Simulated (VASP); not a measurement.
A run of VASP 6.6.1 is set up as follows.

The input INCAR:

```
SYSTEM = Te3W
PREC = Accurate
ENCUT = 520
EDIFF = 1E-8
ISMEAR = -1
SIGMA = 0.15
LREAL = .FALSE.
LASPH = .TRUE.
NELM = 80
ALGO = Normal
ISIF = 2
LWAVE = .FALSE.
LCHARG = .FALSE.
GGA = PS
IBRION = 8
NSW = 1
```

Contents of KPOINTS:

```
Automatic mesh
0
G
  8 8 8
  0 0 0
```

The input POSCAR:

```
Te3W
1.0
    5.2442408492      0.0000000000      0.0000000000
    0.0000000000      5.2442408492      0.0000000000
    0.0000000000      0.0000000000      5.2442408492
Te W
3 1
Direct
    0.0000000000      0.0000000000      0.5000000000
    0.0000000000      0.5000000000      0.0000000000
    0.5000000000      0.0000000000      0.0000000000
    0.0000000000      0.0000000000      0.0000000000
```

Potentials or basis: VASP PAW PBE potentials, release 64 (Te, W_sv).

Run with:

```sh
$ cat potpaw_PBE.64/Te/POTCAR potpaw_PBE.64/W_sv/POTCAR > POTCAR
$ mpirun -np 1 vasp_std > vasp.out
```

What does it give for the highest phonon frequency at Γ, LO-TO splitting left out?

211 cm⁻¹.

Predict the most unstable mode.

75i cm⁻¹.

Phonon frequencies in cm⁻¹ (negative: imaginary):
```csv
q point,frequencies
"(0.000, 0.000, 0.000)",-75 -75 -75 -39 -39 -39 0 0 0 211 211 211
```

Caveat: the cell stands under pressure or tension, which shifts response properties; some modes are imaginary.

The PBEsol phonon run behind this took 20 min of wall time on one MPI rank of Intel Xeon 6975P-C (Granite Rapids). The host was shared with other jobs, which can slow a run.

Checking the settings:

There is a warning in the output of the VASP run above:

```
Your highest band is occupied at some k-points! Unless you are
performing a calculation for an insulator or semiconductor, without
unoccupied bands, you have included TOO FEW BANDS!! Please increase
the parameter NBANDS in file INCAR to ensure that the highest band
is unoccupied at all k-points. It is always recommended to include
a few unoccupied bands to accelerate the convergence of
molecular-dynamics runs (even for insulators or semiconductors),
since the presence of unoccupied bands improves wavefunction
prediction and helps to suppress 'band-crossings'.
```

With 20 bands the highest one wasn't always empty. A run without an empty band can't tell whether further states should be occupied, and if they should, its results are off.

So the calculation was run again with this line in the INCAR, all else as before:

```
NBANDS = 28
```

The warning no longer appears.

|  | first run | second run |
| --- | --- | --- |
| highest mode of the calculated cell (cm⁻¹) | 211 | 211 |

Here the values hardly move, which could only be known by checking.

Both runs used VASP 6.6.1, the later one in a build with local bug fixes. The second took 12 min on one core of an Intel Xeon 6975P-C, on a shared host.
